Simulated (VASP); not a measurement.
The system is BN.

```
CELL_PARAMETERS angstrom
2.43966 0.00000 0.00000
-1.21983 2.11281 0.00000
0.00000 0.00000 5.28589
ATOMIC_POSITIONS crystal
B 0.33333 0.66667 0.25000
B 0.66667 0.33333 0.75000
N 0.33333 0.66667 0.75000
N 0.66667 0.33333 0.25000
```

```yaml
Program: VASP 6.6.1
Task: relaxation of cell and atoms
Functional: PBE
Dispersion: D3(BJ)
Potentials_or_basis: VASP PAW PBE potentials, recommended
Cutoff: 250 eV
k_mesh: 15 × 15 × 6
Occupations: gaussian, width 0.02 eV
Spin: no spin polarisation
```

At the start: pressure -33.8 GPa; volume 6.81 Å³/atom.

Question: Where does the relaxation end?

Answer: After 10 steps the energy has fallen by 126.3 meV/atom and the volume is 6.07 Å³/atom (-10.9 %); space group P6_3/mmc (No. 194).

Step by step:
| step | energy change (eV) | largest force (eV/Å) | pressure (GPa) | volume (Å³) |
| --- | --- | --- | --- | --- |
| 1 | 0.0000 | 0.0000 | -33.76 | 27.25 |
| 2 | 0.1580 | 0.0000 | 79.10 | 21.94 |
| 3 | -0.3236 | 0.0000 | 11.62 | 24.78 |
| 4 | -0.4097 | 0.0000 | -4.74 | 23.75 |
| 5 | -0.5051 | 0.0000 | 1.49 | 24.22 |
| 6 | -0.5050 | 0.0000 | 1.32 | 24.20 |
| 7 | -0.5048 | 0.0000 | -2.00 | 24.36 |
| 8 | -0.5053 | 0.0000 | -0.11 | 24.27 |
| 9 | -0.5053 | 0.0000 | -0.01 | 24.28 |
| 10 | -0.5053 | 0.0000 | -0.02 | 24.28 |

Final structure:
```
B N
1.0
     2.42729    0.00000    0.00000
    -1.21364    2.10209    0.00000
     0.00000    0.00000    4.75834
B N
2 2
Direct
  0.33333 0.66667 0.25000
  0.66667 0.33333 0.75000
  0.33333 0.66667 0.75000
  0.66667 0.33333 0.25000
```

Caveat: the volume moved by -11 % from the deposited cell, more than functionals usually miss.

Time and hardware: the PBE+D3(BJ) cell relaxation behind this (4 atoms in its input) took 54 s of wall time on one MPI rank of Intel Xeon Platinum 8488C (Sapphire Rapids). Launch command: `mpirun -np 1 vasp_std > vasp.out`. The host was shared with other jobs.

A closer look at the VASP input:

A setting needs another look in the VASP run above. ENCUT = 250 eV lies below the default cutoff (ENMAX) of the N potential. An incomplete basis shows most in the stress, where it acts as a false pressure (Pulay stress), and so also in a relaxed cell. The usual choice for stresses is about 1.3 times the largest ENMAX.

The run was repeated with this line in the INCAR, all else as before:

```
ENCUT = 520
```

|  | first run | second run |
| --- | --- | --- |
| relaxed volume per atom (Å³) | 6.07 | 8.32 |
| relaxed length of the first cell vector (Å) | 2.427 | 2.506 |
| relaxed length of the third cell vector (Å) | 4.758 | 6.124 |
| gap on the k mesh (eV) | 3.79 | 4.16 |

With the change the relaxed volume per atom grows by 2.25 Å³ (37 %) and the gap rises by 0.37 eV. As far as this setting goes, the second run's values are the better ones. But the second run ends far from its input cell, whose plane waves it kept, so it should be relaxed again from there. The other settings and the input cell are as before, and weren't tested.

Both runs used VASP 6.6.1, the later one in a build with local bug fixes that don't change this comparison. The second took 146 s on one core of an Intel Xeon Platinum 8375C, on a shared host.
